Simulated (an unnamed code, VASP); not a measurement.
# NbW (W-Nb-Nb-W stack, (111) layers): VASP beside the unnamed code

One calculation is typed for both programs; each brings its own data sets. How far apart do they land? The cell is taken from a series of runs on this material, whose earlier steps may have relaxed, scaled, displaced or heated it; both programs get it as it stands.

Calculated with the unnamed code; plane waves, with VASP 6.6.1 beside it; PBEsol.

## (1) The starting structure

The cell holds 4 atoms: 2 W and 2 Nb. Cell: a = 2.737 Å, b = 2.737 Å, c = 39.291 Å, α = 90.0°, β = 90.0°, γ = 120.0°. It derives from NbW. Vacuum lies along c.

As a file:

```
W Nb
1.0
     2.73692    0.00000    0.00000
    -1.36846    2.37025    0.00000
     0.00000    0.00000   39.29073
W Nb
2 2
Direct
  0.00000 0.00000 0.13377
  0.00000 0.00000 0.32948
  0.33333 0.66667 0.19762
  0.66667 0.33333 0.26563
```

## (2) VASP: zone-centre phonons, PBEsol

Second derivatives magnify differences that forces hide, and they need a tight electronic threshold.

Lines of VASP's logs that name or quote its potential files are left out.

Input file INCAR:

```
SYSTEM = NbW
PREC = Accurate
ENCUT = 600
EDIFF = 1E-08
NELM = 120
ISMEAR = 1
SIGMA = 0.2
LREAL = .FALSE.
ALGO = Normal
GGA = PS
NBANDS = 25
LASPH = .TRUE.
LORBIT = 11
LWAVE = .FALSE.
LCHARG = .FALSE.
ISIF = 2
LDIPOL = .TRUE.
IDIPOL = 3
DIPOL = 0.5 0.5 0.232
LVHAR = .TRUE.
IBRION = 8
GGA_COMPAT = .FALSE.
NELMDL = -8
KPAR = 2
```

Input file POSCAR:

```
NbW
1.0
    2.7369230452     -0.0000026874      0.0000000000
   -1.3684591953      2.3702462291      0.0000000000
    0.0000000000      0.0000000000     39.2907342816
W Nb
2 2
Direct
    0.0000000000      0.0000000000      0.1337712847
    0.0000000000      0.0000000000      0.3294783932
    0.3333333333      0.6666666667      0.1976150362
    0.6666666667      0.3333333333      0.2656346417
```

Input file KPOINTS:

```
Automatic mesh
0
Gamma
6 6 1
0 0 0
```

The projector-augmented-wave data sets are W and Nb_sv (PBE family, release 64).

Started as:

```
$ mpirun -np 2 vasp_std
```

Numbers of over 12 decimals in the logs are rounded to 6 here.

What it wrote:

```text
[banner, memory and clock lines left out]
running    2 mpi-ranks, on    1 nodes
 distrk:  each k-point on    1 cores,    2 groups
 distr:  one band on    1 cores,    1 groups

 POSCAR found type information on POSCAR W Nb
 POSCAR found :  2 types and       4 ions
|                                                                             |
|               ----> ADVICE to this user running VASP <----                  |
|                                                                             |
|     You enforced a specific xc type in the INCAR file but a different       |
|     [... a line on the potential file left out ...]
|     I HOPE YOU KNOW WHAT YOU ARE DOING!                                     |
|                                                                             |

 LDA part: xc-table for (Slater+PW92), standard interpolation
 POSCAR, INCAR and KPOINTS ok, starting setup
 FFT: planning ... GRIDC
 FFT: planning ... GRID_SOFT
 FFT: planning ... GRID
 WAVECAR not read
 entering main loop
       N       E                     dE             d eps       ncg     rms          rms(c)
DAV:   1     0.369244322237E+03    0.36924E+03   -0.19584E+04   398   0.139E+03
DAV:   2    -0.114445054812E+02   -0.38069E+03   -0.37037E+03   488   0.445E+02
DAV:   3    -0.454331737514E+02   -0.33989E+02   -0.33302E+02   585   0.107E+02
DAV:   4    -0.485828067832E+02   -0.31496E+01   -0.30759E+01   556   0.325E+01
DAV:   5    -0.487334095912E+02   -0.15060E+00   -0.14906E+00   572   0.569E+00
DAV:   6    -0.487539993414E+02   -0.20590E-01   -0.97053E-02   563   0.108E+00
DAV:   7    -0.487632324851E+02   -0.92331E-02   -0.58836E-02   548   0.282E-01
DAV:   8    -0.487635491844E+02   -0.31670E-03   -0.31578E-03   609   0.666E-02    0.266E+01
DAV:   9    -0.594151297394E+02   -0.10652E+02   -0.12547E+02   527   0.345E+01    0.175E+01
DAV:  10    -0.683635719939E+02   -0.89484E+01   -0.34223E+02   549   0.523E+01    0.218E+01
DAV:  11    -0.450470564151E+02    0.23317E+02   -0.11079E+02   527   0.387E+01    0.555E+00
DAV:  12    -0.453267895461E+02   -0.27973E+00   -0.82886E+00   481   0.109E+01    0.313E+00
DAV:  13    -0.453257148537E+02    0.10747E-02   -0.93130E-01   563   0.559E+00    0.212E+00
DAV:  14    -0.453190019824E+02    0.67129E-02   -0.25305E-01   539   0.210E+00    0.125E+00
[...]
DAV:  30    -0.453023234762E+02   -0.21972E-06    0.22538E-09   249   0.477E-04    0.203E-04
DAV:  31    -0.453023237413E+02   -0.26508E-06    0.15407E-09   273   0.332E-04    0.173E-04
DAV:  32    -0.453023238577E+02   -0.11642E-06    0.25462E-09   241   0.309E-04    0.660E-05
DAV:  33    -0.453023239134E+02   -0.55705E-07    0.40147E-09   249   0.198E-04    0.674E-05
DAV:  34    -0.453023239345E+02   -0.21123E-07    0.44497E-09   209   0.161E-04    0.423E-05
DAV:  35    -0.453023239490E+02   -0.14445E-07    0.45735E-09   216   0.120E-04    0.401E-05
DAV:  36    -0.453023239624E+02   -0.13442E-07    0.46161E-09   214   0.120E-04    0.261E-05
DAV:  37    -0.453023239657E+02   -0.33233E-08    0.48319E-09   214   0.820E-05
   1 F= -.45302324E+02 E0= -.45289399E+02  d E =-.387756E-01
 Linear response reoptimize wavefunctions to high precision
DAV:   1    -0.453023239681E+02   -0.23188E-08    0.48669E-09   214   0.645E-05
DAV:   2    -0.453023239681E+02   -0.21828E-10    0.48685E-09   214   0.487E-05
DAV:   3    -0.453023239678E+02    0.24738E-09    0.49093E-09   214   0.398E-05
 Linear response DOF=           4
 Linear response progress:
  Degree of freedom:   1/  4
[...]
RMM:  27    -0.159678700951E+00    0.64461E-07   -0.26182E-06   791   0.152E-03    0.859E-06
RMM:  28    -0.159678667126E+00    0.33825E-07   -0.23202E-06   800   0.152E-03    0.554E-06
RMM:  29    -0.159678654235E+00    0.12890E-07   -0.26563E-06   818   0.152E-03    0.303E-06
RMM:  30    -0.159678654185E+00    0.50463E-10   -0.23470E-06   688   0.152E-03    0.382E-06
RMM:  31    -0.159678655144E+00   -0.95856E-09   -0.26237E-06   645   0.152E-03    0.310E-06
RMM:  32    -0.159678651929E+00    0.32149E-08   -0.23740E-06   663   0.152E-03    0.367E-06
RMM:  33    -0.159678652589E+00   -0.66015E-09   -0.26657E-06   663   0.152E-03    0.294E-06
RMM:  34    -0.159678652280E+00    0.30875E-09   -0.23907E-06   660   0.152E-03    0.372E-06
RMM:  35    -0.159678648406E+00    0.38738E-08   -0.26926E-06   771   0.152E-03    0.201E-06
RMM:  36    -0.159678645626E+00    0.27800E-08   -0.23891E-06   800   0.152E-03    0.473E-06
RMM:  37    -0.159678646021E+00   -0.39434E-09   -0.26641E-06   773   0.152E-03    0.196E-06
RMM:  38    -0.159678645037E+00    0.98360E-09   -0.23839E-06   680   0.152E-03    0.513E-06
RMM:  39    -0.159678645923E+00   -0.88649E-09   -0.26730E-06   647   0.152E-03    0.231E-06
RMM:  40    -0.159678645103E+00    0.82045E-09   -0.24254E-06   643   0.152E-03    0.546E-06
[...]
RMM:  64    -0.159678646543E+00   -0.77462E-09   -0.25661E-06   642   0.152E-03    0.670E-06
RMM:  65    -0.159678647182E+00   -0.63934E-09   -0.27673E-06   631   0.151E-03    0.487E-06
RMM:  66    -0.159678647549E+00   -0.36643E-09   -0.25747E-06   633   0.152E-03    0.684E-06
RMM:  67    -0.159678647861E+00   -0.31211E-09   -0.27833E-06   638   0.151E-03    0.489E-06
RMM:  68    -0.159678646190E+00    0.16711E-08   -0.25862E-06   729   0.152E-03    0.656E-06
RMM:  69    -0.159678646112E+00    0.77621E-10   -0.27869E-06   690   0.151E-03    0.542E-06
RMM:  70    -0.159678646264E+00   -0.15187E-09   -0.25902E-06   697   0.152E-03    0.639E-06
RMM:  71    -0.159678646200E+00    0.63813E-10   -0.28042E-06   633   0.151E-03    0.561E-06
 first order change of Fermi-energy   0.47625E+00
 force on displaced ion       1 direction 3 :  -0.000  -0.000   9.911
 Linear response progress:
  Degree of freedom:   3/  4
       N       E                     dE             d eps       ncg     rms          rms(c)
RMM:   1    -0.502769276758E+00   -0.50277E+00    0.64771E+00  1036   0.275E+01
RMM:   2    -0.385334257733E+00    0.11744E+00   -0.58172E-01  1492   0.495E+00    0.263E-01
RMM:   3    -0.386373714582E+00   -0.10395E-02   -0.42223E-02  2044   0.130E+00    0.145E-01
[... 9 lines left out ...]
RMM:  13    -0.386487311929E+00   -0.42463E-05   -0.52960E-06  2702   0.698E-03    0.581E-04
RMM:  14    -0.386495420901E+00   -0.81090E-05   -0.49320E-06  2520   0.565E-03    0.220E-04
RMM:  15    -0.386495258889E+00    0.16201E-06   -0.17917E-06  2777   0.416E-03    0.109E-04
RMM:  16    -0.386495457782E+00   -0.19889E-06   -0.25710E-06  2669   0.335E-03    0.530E-05
RMM:  17    -0.386495639288E+00   -0.18151E-06   -0.19647E-06  2816   0.285E-03    0.596E-05
RMM:  18    -0.386495844948E+00   -0.20566E-06   -0.11256E-06  2583   0.253E-03    0.610E-05
RMM:  19    -0.386495688172E+00    0.15678E-06   -0.93716E-07  2575   0.227E-03    0.950E-05
RMM:  20    -0.386495918074E+00   -0.22990E-06   -0.12115E-06  2473   0.211E-03    0.573E-05
RMM:  21    -0.386496108076E+00   -0.19000E-06   -0.10438E-06  2545   0.196E-03    0.461E-05
RMM:  22    -0.386496187130E+00   -0.79053E-07   -0.86327E-07  2633   0.185E-03    0.441E-05
RMM:  23    -0.386496273924E+00   -0.86794E-07   -0.71373E-07  2641   0.177E-03    0.429E-05
RMM:  24    -0.386496267055E+00    0.68683E-08   -0.87509E-07  2682   0.170E-03    0.486E-05
 first order change of Fermi-energy  -0.98195E-04
 force on displaced ion       3 direction 1 :   1.241  -0.001  -0.001
 Linear response progress:
  Degree of freedom:   4/  4
       N       E                     dE             d eps       ncg     rms          rms(c)
RMM:   1    -0.118432420277E+01   -0.11843E+01    0.99744E+00   581   0.280E+01
RMM:   2    -0.212336926174E+01   -0.93905E+00   -0.87989E-01   593   0.571E+00    0.635E+00
RMM:   3    -0.926710030895E+03   -0.92459E+03   -0.14383E+02   958   0.353E+01    0.173E+02
RMM:   4    -0.217426214219E+01    0.92454E+03   -0.10292E+02   855   0.327E+01    0.763E-01
RMM:   5    -0.828158719637E+00    0.13461E+01   -0.36463E-01   671   0.496E+00    0.157E+00
RMM:   6    -0.757402735409E+00    0.70756E-01   -0.72810E-02   752   0.167E+00    0.540E-01
RMM:   7    -0.753359089500E+00    0.40436E-02   -0.22267E-02   791   0.736E-01    0.291E-01
RMM:   8    -0.752400518587E+00    0.95857E-03   -0.62265E-03   849   0.340E-01    0.197E-01
RMM:   9    -0.751830219760E+00    0.57030E-03   -0.28406E-03   882   0.193E-01    0.119E-01
RMM:  10    -0.751582965661E+00    0.24725E-03   -0.11598E-03   898   0.118E-01    0.659E-02
RMM:  11    -0.751617811592E+00   -0.34846E-04   -0.60654E-04   921   0.754E-02    0.298E-02
RMM:  12    -0.751740743829E+00   -0.12293E-03   -0.34567E-04   908   0.486E-02    0.162E-02
RMM:  13    -0.751828622103E+00   -0.87878E-04   -0.14566E-04   930   0.320E-02    0.102E-02
RMM:  14    -0.751880784938E+00   -0.52163E-04   -0.86653E-05   857   0.229E-02    0.689E-03
[...]
RMM:  24    -0.751982403777E+00    0.10725E-05   -0.23144E-06   898   0.393E-03    0.113E-04
RMM:  25    -0.751981454783E+00    0.94899E-06   -0.10730E-06   882   0.369E-03    0.782E-05
RMM:  26    -0.751981192804E+00    0.26198E-06   -0.27185E-06   898   0.352E-03    0.667E-05
RMM:  27    -0.751981305422E+00   -0.11262E-06   -0.19748E-06   928   0.337E-03    0.816E-05
RMM:  28    -0.751981008438E+00    0.29698E-06   -0.39457E-06   871   0.328E-03    0.624E-05
RMM:  29    -0.751980941847E+00    0.66591E-07   -0.27254E-06   890   0.319E-03    0.638E-05
RMM:  30    -0.751980691086E+00    0.25076E-06   -0.35081E-06   878   0.313E-03    0.520E-05
RMM:  31    -0.751980661772E+00    0.29314E-07   -0.26503E-06   916   0.307E-03    0.536E-05
 first order change of Fermi-energy  -0.42196E+00
 force on displaced ion       3 direction 3 :   0.000   0.000 -43.952
 Linear response finished
```

Hardware: 2 MPI ranks of AMD EPYC 9R45 (Zen 5), shared host.

OUTCAR, selected parts (step 2):

```text
ion  position               nearest neighbor table
   1  0.000  0.000  0.134-   3 2.96   3 2.96   3 2.96
   2  0.000  0.000  0.329-   4 2.96   4 2.96   4 2.96
   3  0.333  0.667  0.198-   1 2.96   1 2.96   1 2.96
   4  0.667  0.333  0.266-   2 2.96   2 2.96   2 2.96

  LATTYP: Found a hexagonal cell.
 ALAT       =     2.7369230452
 C/A-ratio  =    14.3558052721

 Subroutine GETGRP returns: Found 12 space group operations
 (whereof  6 operations were pure point group operations)

The static configuration has the point symmetry C_3v.
 The point group associated with its full space group is D_3d.

 Found      7 irreducible k-points:

   k-points           NKPTS =      7   k-points in BZ     NKDIM =      7   number of bands    NBANDS=     25

   dimension x,y,z NGX =    24 NGY =   24 NGZ =  320
   dimension x,y,z NGXF=    48 NGYF=   48 NGZF=  640

   ENCUT  =  600.0 eV  44.10 Ry    6.64 a.u.   5.47  5.47 78.47*2*pi/ulx,y,z

   NELECT =      38.0000    total number of electrons

 k-points in reciprocal lattice and weights: Automatic mesh
   0.00000000  0.00000000  0.00000000       0.028
   0.16666667  0.00000000  0.00000000       0.167
   0.33333333 -0.00000000  0.00000000       0.167
   0.50000000  0.00000000  0.00000000       0.083
   0.16666667  0.16666667  0.00000000       0.167
   0.33333333  0.16666667  0.00000000       0.333
   0.33333333  0.33333333  0.00000000       0.056

 dipolmoment           0.000000      0.000000      0.000000 electrons x Angstroem

 average (electrostatic) potential at core
       1 -46.5085       2 -46.5085       3 -89.3828       4 -89.3828

  Total       -0.6865131     -0.6865131     -0.2002277      0.0000000      0.0000000     -0.0000000
  in kB       -4.3153246     -4.3153246     -1.2586032      0.0000000      0.0000000     -0.0000000
  external PRESSURE =      -3.2964175 kB  Pullay stress =       0.0000000 kB

  energy-cutoff  :      600.00
  volume of cell :      254.89
      direct lattice vectors                 reciprocal lattice vectors
     2.736923045 -0.000002687  0.000000000     0.365374017  0.210948309  0.000000000
    -1.368459195  2.370246229  0.000000000     0.000000414  0.421897335  0.000000000
     0.000000000  0.000000000 39.290734282     0.000000000  0.000000000  0.025451293

 POSITION                                       TOTAL-FORCE (eV/Angst)
 -----------------------------------------------------------------------------------
      0.00000      0.00000      5.25597        -0.000000      0.000000      0.053026
      0.00000      0.00000     12.94545        -0.000000     -0.000000     -0.053026
      0.00000      1.58016      7.76444        -0.000000      0.000000     -0.086356
      1.36846      0.79008     10.43698         0.000000     -0.000000      0.086356
 -----------------------------------------------------------------------------------
    total drift:                                0.000000      0.000000      0.000011

 Eigenvectors and eigenvalues of the dynamical matrix
 ----------------------------------------------------

   1 f  =   14.223439 THz    89.368500 2PiTHz  474.442842 cm-1    58.823389 meV
             X         Y         Z           dx          dy          dz
      0.000000  0.000000  5.255972     0.000000    0.000000   -0.132192
      0.000000  0.000000 12.945448     0.000000    0.000000   -0.132192
      0.000002  1.580163  7.764440     0.000000    0.000000    0.694640
      1.368462  0.790080 10.436980     0.000000    0.000000    0.694640

   2 f  =    6.434420 THz    40.428654 2PiTHz  214.629152 cm-1    26.610611 meV
             X         Y         Z           dx          dy          dz
      0.000000  0.000000  5.255972    -0.000000    0.000000   -0.228054
      0.000000  0.000000 12.945448    -0.000000    0.000000    0.228054
      0.000002  1.580163  7.764440    -0.000000    0.000000    0.669322
      1.368462  0.790080 10.436980    -0.000000    0.000000   -0.669322

   3 f  =    1.926120 THz    12.102171 2PiTHz   64.248460 cm-1     7.965790 meV
             X         Y         Z           dx          dy          dz
      0.000000  0.000000  5.255972    -0.000000   -0.000000   -0.669322
      0.000000  0.000000 12.945448    -0.000000   -0.000000    0.669322
      0.000002  1.580163  7.764440    -0.000000   -0.000000   -0.228054
      1.368462  0.790080 10.436980    -0.000000   -0.000000    0.228054

   4 f  =    0.017326 THz     0.108860 2PiTHz    0.577918 cm-1     0.071653 meV
             X         Y         Z           dx          dy          dz
      0.000000  0.000000  5.255972     0.233882   -0.522507    0.000000
      0.000000  0.000000 12.945448     0.233882   -0.522507   -0.000000
      0.000002  1.580163  7.764440     0.169579   -0.378852    0.000000
      1.368462  0.790080 10.436980     0.169579   -0.378852   -0.000000

   5 f  =    0.017326 THz     0.108860 2PiTHz    0.577918 cm-1     0.071653 meV
             X         Y         Z           dx          dy          dz
      0.000000  0.000000  5.255972    -0.522507   -0.233882    0.000000
      0.000000  0.000000 12.945448    -0.522507   -0.233882   -0.000000
      0.000002  1.580163  7.764440    -0.378852   -0.169579    0.000000
      1.368462  0.790080 10.436980    -0.378852   -0.169579   -0.000000

   6 f/i=    1.043477 THz     6.556359 2PiTHz   34.806646 cm-1     4.315472 meV
             X         Y         Z           dx          dy          dz
      0.000000  0.000000  5.255972     0.586449    0.252105    0.000000
      0.000000  0.000000 12.945448    -0.586449   -0.252105   -0.000000
      0.000002  1.580163  7.764440     0.279446    0.120129    0.000000
      1.368462  0.790080 10.436980    -0.279446   -0.120129   -0.000000

   7 f/i=    1.043477 THz     6.556359 2PiTHz   34.806646 cm-1     4.315472 meV
             X         Y         Z           dx          dy          dz
      0.000000  0.000000  5.255972    -0.252105    0.586449    0.000000
      0.000000  0.000000 12.945448     0.252105   -0.586449   -0.000000
      0.000002  1.580163  7.764440    -0.120129    0.279446    0.000000
      1.368462  0.790080 10.436980     0.120129   -0.279446   -0.000000

   8 f/i=    1.851611 THz    11.634016 2PiTHz   61.763100 cm-1     7.657645 meV
             X         Y         Z           dx          dy          dz
      0.000000  0.000000  5.255972    -0.381332   -0.163925   -0.000000
      0.000000  0.000000 12.945448    -0.381332   -0.163925    0.000000
      0.000002  1.580163  7.764440     0.525929    0.226083   -0.000000
      1.368462  0.790080 10.436980     0.525929    0.226083    0.000000

   9 f/i=    1.851611 THz    11.634016 2PiTHz   61.763100 cm-1     7.657645 meV
             X         Y         Z           dx          dy          dz
      0.000000  0.000000  5.255972     0.163925   -0.381332   -0.000000
      0.000000  0.000000 12.945448     0.163925   -0.381332    0.000000
      0.000002  1.580163  7.764440    -0.226083    0.525929   -0.000000
      1.368462  0.790080 10.436980    -0.226083    0.525929    0.000000

  10 f/i=    2.238019 THz    14.061889 2PiTHz   74.652285 cm-1     9.255700 meV
             X         Y         Z           dx          dy          dz
      0.000000  0.000000  5.255972     0.279447    0.120127   -0.000000
      0.000000  0.000000 12.945448    -0.279447   -0.120127    0.000000
      0.000002  1.580163  7.764440    -0.586451   -0.252099   -0.000000
      1.368462  0.790080 10.436980     0.586451    0.252099    0.000000

  11 f/i=    2.238019 THz    14.061889 2PiTHz   74.652285 cm-1     9.255700 meV
             X         Y         Z           dx          dy          dz
      0.000000  0.000000  5.255972    -0.120127    0.279447   -0.000000
      0.000000  0.000000 12.945448     0.120127   -0.279447    0.000000
      0.000002  1.580163  7.764440     0.252099   -0.586451   -0.000000
      1.368462  0.790080 10.436980    -0.252099    0.586451    0.000000

  12 f/i=    6.522139 THz    40.979807 2PiTHz  217.555133 cm-1    26.973387 meV
             X         Y         Z           dx          dy          dz
      0.000000  0.000000  5.255972     0.000000   -0.000000    0.694640
      0.000000  0.000000 12.945448     0.000000    0.000000    0.694640
      0.000002  1.580163  7.764440     0.000000    0.000000    0.132192
      1.368462  0.790080 10.436980    -0.000000   -0.000000    0.132192

 ELASTIC MODULI CONTR FROM IONIC RELAXATION (kBar)
 Direction    XX          YY          ZZ          XY          YZ          ZX
 --------------------------------------------------------------------------------
 XX        -158.7205   -158.7205   -282.7723      0.0000     -0.0000     -0.0000
 YY        -158.7205   -158.7205   -282.7723      0.0000     -0.0000     -0.0000
 ZZ        -282.7723   -282.7723   -513.2446      0.0000     -0.0000     -0.0000
 XY           0.0000      0.0000      0.0000     -0.0000      0.0000      0.0000
 YZ          -0.0000     -0.0000     -0.0000      0.0000     -0.0000     -0.0000
 ZX          -0.0000     -0.0000     -0.0000      0.0000     -0.0000     -0.0000
 --------------------------------------------------------------------------------

 vacuum level on the upper side and lower side of the slab         4.019         4.019
```

Energies printed during the response cycles are not total energies of the cell. The PAW data sets were made with PBE, which is usual practice but a small mismatch for other functionals. The data set W keeps the semicore shell frozen, which is cheaper and a little less accurate.

## A fault in the set-up: the dipole correction in a response run

The input of VASP's phonon run in step 2 combines linear response (IBRION = 8) with the dipole correction (LDIPOL). VASP doesn't warn of that, but in this version the combination can spoil the modes that move atoms along the normal. The modes show it: a free slab can be moved in any direction at no cost, so three of them must be zero, yet only two lie within 10 cm⁻¹ of zero.

The rerun leaves the dipole correction out. Changes to INCAR:

```diff
-LDIPOL = .TRUE.
-IDIPOL = 3
-DIPOL = 0.5 0.5 0.232
-LVHAR = .TRUE.
```

VASP rounds the bands to 26 for these ranks. Before and after:

| run | LDIPOL |
| --- | --- |
| first run | on |
| rerun | off |
| finite displacements | on |

The modes in cm⁻¹, with imaginary ones negative and each column sorted, so that a row need not be the same vibration throughout:

| no. | first run | rerun | finite displacements |
| --- | --- | --- | --- |
| 1 | -217.6 | -75.4 | -76.2 |
| 2 | -74.7 | -75.4 | -76.2 |
| 3 | -74.7 | -62.2 | -62.0 |
| 4 | -61.8 | -62.2 | -62.0 |
| 5 | -61.8 | -35.1 | -35.3 |
| 6 | -34.8 | -35.1 | -35.3 |
| 7 | -34.8 | -0.5 | 0.0 |
| 8 | 0.6 | 0.2 | 0.0 |
| 9 | 0.6 | 0.2 | 0.0 |
| 10 | 64.2 | 64.4 | 64.2 |
| 11 | 214.6 | 159.7 | 158.2 |
| 12 | 474.4 | 214.8 | 215.6 |

Finite displacements (IBRION = 6) are an independent check, and do work with the dipole correction. Row by row, the rerun and that check differ by at most 1.6 cm⁻¹. Differences are taken before rounding. The first run was on 2 MPI ranks of AMD EPYC 9R45 (Zen 5), shared host. The new runs used another build of VASP 6.6.1, on 4 MPI ranks of AMD EPYC (Zen 4) in a virtual machine, shared host.

Row by row, the first run and the rerun differ most at no. 1 (-217.6 against -75.4 cm⁻¹), no. 11 (214.6 against 159.7 cm⁻¹) and no. 12 (474.4 against 214.8 cm⁻¹). The new values replace the first ones. The other numbers above are still those of the first settings.

(Part 1 of 2 ends here.)

[Lines on the potential files, build, host, timing and source positions are cut from VASP's logs without a mark.]

[Logs are printed without paths, hosts, clocks, repeated set-up lines and the standing remarks that a program may print on its own settings, such as how far it seeks lower states.]

[Hosts, paths, dates, database ids (printed as entryN), source tags and the programs' standing remarks are cut or masked in the printed files.]

[VASP runs that did not converge can be left out without a line of their own.]
